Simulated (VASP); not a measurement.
# VN (Fm-3m) in VASP: elastic constants with LDA

Aim: the elastic constants of VN with LDA.

Program: VASP 6.6.1. These are calculated values, not measurements. Logs are shortened: lines on timing, memory, paths and dates and some standing lists are left out, and cuts for length are marked.

## (1) The cell of the first run

Symmetry: Fm-3m, No. 225, cubic system. The conventional cell has a = 4.128 Å, b = 4.128 Å, c = 4.128 Å, α = 90.00°, β = 90.00°, γ = 90.00°. Within 2.7 Å of V (site symmetry m-3m) lie 6 N at 2.06 Å. N (site symmetry m-3m) has 6 V at 2.06 Å within 2.7 Å.

## (2) Elastic constants, LDA

INCAR

```
  PREC = Accurate
  ENCUT = 600
  EDIFF = 1E-8
  ISMEAR = 0
  SIGMA = 0.1
  LREAL = False
  LASPH = True
  NELM = 80
  ALGO = Normal
  ISIF = 3
  LWAVE = False
  LCHARG = False
  IBRION = 6
  NFREE = 2
  POTIM = 0.015
  NSW = 1
```

KPOINTS

```
Automatic mesh
0
Gamma
  14 14 14
```

POSCAR

```
VN
1.0
    0.0000000000      2.0640000000      2.0640000000
    2.0640000000      0.0000000000      2.0640000000
    2.0640000000      2.0640000000      0.0000000000
V N
1 1
Direct
    0.0000000000      0.0000000000      0.0000000000
    0.5000000000      0.5000000000      0.5000000000
```

Potentials or basis: VASP PAW LDA potentials, release 64 (V_sv, N).

Started as:

```console
$ cat potpaw_LDA.64/V_sv/POTCAR potpaw_LDA.64/N/POTCAR > POTCAR
$ mpirun -np 1 vasp_std > vasp.out
```

OUTCAR:

```text
PREC = Accurate
   ENCUT = 600
   EDIFF = 1E-8
   ISMEAR = 0
   LREAL = False
   LASPH = True
   NELM = 80
   ISIF = 3
   IBRION = 6
   NFREE = 2
   POTIM = 0.015
   NSW = 1

 ion  position               nearest neighbor table
   1  0.000  0.000  0.000-   2 2.06   2 2.06   2 2.06   2 2.06   2 2.06   2 2.06
   2  0.500  0.500  0.500-   1 2.06   1 2.06   1 2.06   1 2.06   1 2.06   1 2.06

  LATTYP: Found a face centered cubic cell.
 ALAT       =     4.1280000000

  Lattice vectors:

 A1 = (   0.0000000000,   2.0640000000,   2.0640000000)
 A2 = (   2.0640000000,   0.0000000000,   2.0640000000)
 A3 = (   2.0640000000,   2.0640000000,   0.0000000000)

Analysis of symmetry for initial positions (statically):
=====================================================================
 Subroutine PRICEL returns:
 Original cell was already a primitive cell.

 Routine SETGRP: Setting up the symmetry group for a
 face centered cubic supercell.

 Subroutine GETGRP returns: Found 48 space group operations
 (whereof 48 operations were pure point group operations)
 out of a pool of 48 trial point group operations.

The static configuration has the point symmetry O_h .

Analysis of symmetry for dynamics (positions and initial velocities):
=====================================================================
 Subroutine PRICEL returns:
 Original cell was already a primitive cell.

 Routine SETGRP: Setting up the symmetry group for a
 face centered cubic supercell.

 Subroutine GETGRP returns: Found 48 space group operations
 (whereof 48 operations were pure point group operations)
 out of a pool of 48 trial point group operations.

The dynamic configuration has the point symmetry O_h .

 Subroutine INISYM returns: Found 48 space group operations
 (whereof 48 operations are pure point group operations),
 and found     1 'primitive' translations

----------------------------------------------------------------------------------------

                                     Primitive cell

  volume of cell :      17.5857

  direct lattice vectors                    reciprocal lattice vectors
     0.000000000  2.064000000  2.064000000    -0.242248062  0.242248062  0.242248062
     2.064000000  0.000000000  2.064000000     0.242248062 -0.242248062  0.242248062
     2.064000000  2.064000000  0.000000000     0.242248062  0.242248062 -0.242248062

  length of vectors
     2.918936793  2.918936793  2.918936793     0.419585951  0.419585951  0.419585951

  position of ions in fractional coordinates (direct lattice)
     0.000000000  0.000000000  0.000000000
     0.500000000  0.500000000  0.500000000

  ion indices of the primitive-cell ions
   primitive index   ion index
                 1           1
                 2           2

----------------------------------------------------------------------------------------

 KPOINTS: Automatic mesh

Automatic generation of k-mesh.
 Grid dimensions read from file:
 generate k-points for:   14   14   14

 Generating k-lattice:

  Cartesian coordinates                     Fractional coordinates (reciprocal lattice)
    -0.017303433  0.017303433  0.017303433     0.071428571  0.000000000  0.000000000
     0.017303433 -0.017303433  0.017303433     0.000000000  0.071428571  0.000000000
     0.017303433  0.017303433 -0.017303433     0.000000000  0.000000000  0.071428571

  Length of vectors
     0.029970425  0.029970425  0.029970425

  Shift w.r.t. Gamma in fractional coordinates (k-lattice)
     0.000000000  0.000000000  0.000000000

[... 106 lines left out ...]
  -------------------------------------------------------------------------------------
  Total       -2.0979821     -2.0979821     -2.0979821     -0.0000000      0.0000000      0.0000000
  in kB     -191.1407530   -191.1407530   -191.1407530     -0.0000000      0.0000000      0.0000000
  external PRESSURE =    -191.1407530 kB  Pullay stress =       0.0000000 kB
[... 89 lines left out ...]
  FREE ENERGIE OF THE ION-ELECTRON SYSTEM (eV)
  ---------------------------------------------------
  free  energy   TOTEN  =       -21.4867961586 eV

  energy  without entropy=      -21.4770842657  energy(sigma->0) =      -21.48194021

[... ionic steps 4 to 14 ...]

--------------------------------------- Ionic step       15  -------------------------------------------

 number of electron      18.0000002 magnetization

------------------------ aborting loop because EDIFF is reached ----------------------------------------
[... 67 lines left out ...]
--------------------------------------- Ionic step       17  -------------------------------------------

 number of electron      18.0000003 magnetization

 Free energy of the ion-electron system (eV)
  ---------------------------------------------------
  ext. energy  EPLUGINS =         0.00000000
  ---------------------------------------------------
  free energy    TOTEN  =       -21.46212131 eV

  energy without entropy =      -21.45227690  energy(sigma->0) =      -21.45719911

 E-fermi :  11.6506     XC(G=0): -13.9345

 val. band max:       11.6505012228   @ k =   0.0714   0.2857   0.2143
 cond. band min:      11.6792481113   @ k =   0.2857   0.1429   0.0000
 fundamental gap:      0.0287468885
 Fermi energy:        11.6505504349

 k-point     1 :       0.0000    0.0000    0.0000
  band No.  band energies     occupation
      1     -52.9989      2.00000
      2     -27.0531      2.00000
      3     -27.0529      2.00000
      4     -27.0529      2.00000
      5      -6.0448      2.00000
      6       9.4428      2.00000
      7       9.4428      2.00000
      8       9.4465      2.00000
      9      10.1081      2.00000
     10      10.1240      2.00000
     11      10.1240      2.00000
     12      11.1314      2.00000
     13      11.1447      2.00000
[... 354 lines left out ...]
  band No.  band energies     occupation
      1     -52.9536      2.00000
      2     -27.2989      2.00000
      3     -27.1128      2.00000
      4     -27.1044      2.00000
      5      -4.7833      2.00000
      6       5.1763      2.00000
      7       6.9575      2.00000
      8       7.3671      2.00000
      9      10.0328      2.00000
     10      11.6792      0.68486
     11      12.2858      0.00000
     12      13.2438      0.00000
     13      14.8489      0.00000

 [... further k-points ...]

------------------------ aborting loop because EDIFF is reached ----------------------------------------

  FORCE on cell =-STRESS in cart. coord.  units (eV):
  Direction    XX          YY          ZZ          XY          YZ          ZX
  --------------------------------------------------------------------------------------
  -------------------------------------------------------------------------------------
  Total       -2.0858811     -2.0975404     -2.0975404      0.0000000      0.0000000      0.0000000
  in kB     -190.0382650   -191.1005098   -191.1005098      0.0000000      0.0000000      0.0000000
  external PRESSURE =    -190.7464282 kB  Pullay stress =       0.0000000 kB
[... 17 lines left out ...]
  FREE ENERGIE OF THE ION-ELECTRON SYSTEM (eV)
  ---------------------------------------------------
  free  energy   TOTEN  =       -21.4621213093 eV

  energy  without entropy=      -21.4522769043  energy(sigma->0) =      -21.45719911

 INTERNAL STRAIN TENSORS FROM STRAINED CELLS
 ============================================

 INTERNAL STRAIN TENSOR FOR ION    1 for displacements in x,y,z  (eV/Angst):
          X           Y           Z          XY          YZ          ZX
  --------------------------------------------------------------------------------
  x     0.00000     0.00000     0.00000    -0.00000     0.00000     0.00000
  y     0.00000     0.00000    -0.00000    -0.00000     0.00000     0.00000
  z     0.00000     0.00000     0.00000    -0.00000     0.00000     0.00000

 INTERNAL STRAIN TENSORS FROM DISPLACED ATOMS
 ============================================

 INTERNAL STRAIN TENSOR FOR ION    1 for displacements in x,y,z  (eV/Angst):
          X           Y           Z          XY          YZ          ZX
  --------------------------------------------------------------------------------
  x     0.00000     0.00000     0.00000     0.00000     0.00000     0.00000
  y     0.00000     0.00000     0.00000     0.00000     0.00000     0.00000
  z     0.00000     0.00000     0.00000     0.00000     0.00000     0.00000

 INTERNAL STRAIN TENSOR FOR ION    2 for displacements in x,y,z  (eV/Angst):
          X           Y           Z          XY          YZ          ZX
  --------------------------------------------------------------------------------
  x     0.00000     0.00000     0.00000     0.00000     0.00000     0.00000
  y     0.00000     0.00000     0.00000     0.00000     0.00000     0.00000
  z     0.00000     0.00000     0.00000     0.00000     0.00000     0.00000

 Eigenvectors and eigenvalues of the dynamical matrix
 ----------------------------------------------------

   1 f  =    9.353390 THz    58.769083 2PiTHz  311.995510 cm-1    38.682496 meV
             X         Y         Z           dx          dy          dz
      0.000000  0.000000  0.000000    -0.464531    0.000000    0.000000
      2.064000  2.064000  2.064000     0.885557    0.000000    0.000000
[... 21 lines left out ...]
   6 f/i=    0.002233 THz     0.014030 2PiTHz    0.074481 cm-1     0.009234 meV
             X         Y         Z           dx          dy          dz
      0.000000  0.000000  0.000000    -0.885557    0.000000    0.000000
      2.064000  2.064000  2.064000    -0.464531    0.000000    0.000000

--------------------------------------------------------------------------------------------------------

 ELASTIC MODULI CONTR FROM IONIC RELAXATION (kBar)
 Direction    XX          YY          ZZ          XY          YZ          ZX
 --------------------------------------------------------------------------------
 XX           0.0000      0.0000      0.0000      0.0000      0.0000      0.0000
 YY           0.0000      0.0000      0.0000      0.0000      0.0000      0.0000
 ZZ           0.0000      0.0000      0.0000      0.0000      0.0000      0.0000
 XY           0.0000      0.0000      0.0000      0.0000      0.0000      0.0000
 YZ           0.0000      0.0000      0.0000      0.0000      0.0000      0.0000
 ZX           0.0000      0.0000      0.0000      0.0000      0.0000      0.0000
 --------------------------------------------------------------------------------

 TOTAL ELASTIC MODULI (kBar)
 Direction    XX          YY          ZZ          XY          YZ          ZX
 --------------------------------------------------------------------------------
 XX        5585.9659   1693.6537   1693.6537      0.0000      0.0000      0.0000
 YY        1693.6537   5585.9659   1693.6537      0.0000     -0.0000      0.0000
 ZZ        1693.6537   1693.6537   5585.9659      0.0000      0.0000      0.0000
 XY           0.0000      0.0000      0.0000   1107.5881      0.0000     -0.0000
 YZ           0.0000     -0.0000      0.0000      0.0000   1107.5881     -0.0000
 ZX           0.0000      0.0000      0.0000     -0.0000     -0.0000   1107.5881
 --------------------------------------------------------------------------------
```

It took 8.4 min on 1 thread of Intel Xeon 6975P-C (Granite Rapids), shared host; peak memory 0.46 GiB.

What came out:

```
Elastic constants C11, C12, C44 : 539, 150, 111 GPa
Voigt bulk modulus              : 280 GPa
Highest phonon frequency at Γ   : 312 cm⁻¹
```

Phonon frequencies in cm⁻¹ (negative: imaginary):
```csv
q point,frequencies
"(0.000, 0.000, 0.000)",0 0 0 312 312 312
```

Elastic tensor in Voigt notation (GPa, in the Cartesian axes of the cell as first typed):
```
539 150 150   0   0   0
150 539 150   0   0   0
150 150 539   0   0   0
  0   0   0 111   0   0
  0   0   0   0 111   0
  0   0   0   0   0 111
```

Clamped-ion elastic tensor (GPa):
```
539 150 150   0   0   0
150 539 150   0   0   0
150 150 539   0   0   0
  0   0   0 111   0   0
  0   0   0   0 111   0
  0   0   0   0   0 111
```

Pressure term: the cell is under a tension of 19.1 GPa (a pressure of −19.1 GPa), the mean of the first three numbers on OUTCAR's first "in kB" line. By convention, VASP's IBRION = 6 tables give the curvature of the energy in logarithmic strain, while the moduli and stability follow from the slopes of stress against strain. In a stressed cell the two differ by the pressure in the nine constants of the upper-left block (C11, C12, …, C33). So 19.1 GPa was taken from those nine, and the others, such as C44, are unchanged. That makes C11 539 GPa in place of 559, and the Voigt bulk modulus 280 GPa in place of 299. The table in the OUTCAR excerpt is as VASP printed it.

Caveat: the cell is under stress, which shifts elastic constants; the run has no spin polarisation.

A second look at the settings:

There is a warning in the output of the VASP run above:

```
Your highest band is occupied at some k-points! Unless you are
performing a calculation for an insulator or semiconductor, without
unoccupied bands, you have included TOO FEW BANDS!! Please increase
the parameter NBANDS in file INCAR to ensure that the highest band
is unoccupied at all k-points. It is always recommended to include
a few unoccupied bands to accelerate the convergence of
molecular-dynamics runs (even for insulators or semiconductors),
since the presence of unoccupied bands improves wavefunction
prediction and helps to suppress 'band-crossings'.
```

With 13 bands the highest one wasn't always empty. A run without an empty band can't tell whether further states should be occupied, and if they should, its results are off.

The run was repeated with this line in the INCAR, and nothing else changed:

```
NBANDS = 19
```

The warning no longer appears.

|  | first run | second run |
| --- | --- | --- |
| lowest mode of the calculated cell (cm⁻¹) | 0 | 0 |
| highest mode of the calculated cell (cm⁻¹) | 312 | 312 |

Here the values hardly move, which could only be known by checking.

Both runs used VASP 6.6.1, the later one in a build with local bug fixes. The second took 13 min on one core of an Intel Xeon 6975P-C, on a shared host.
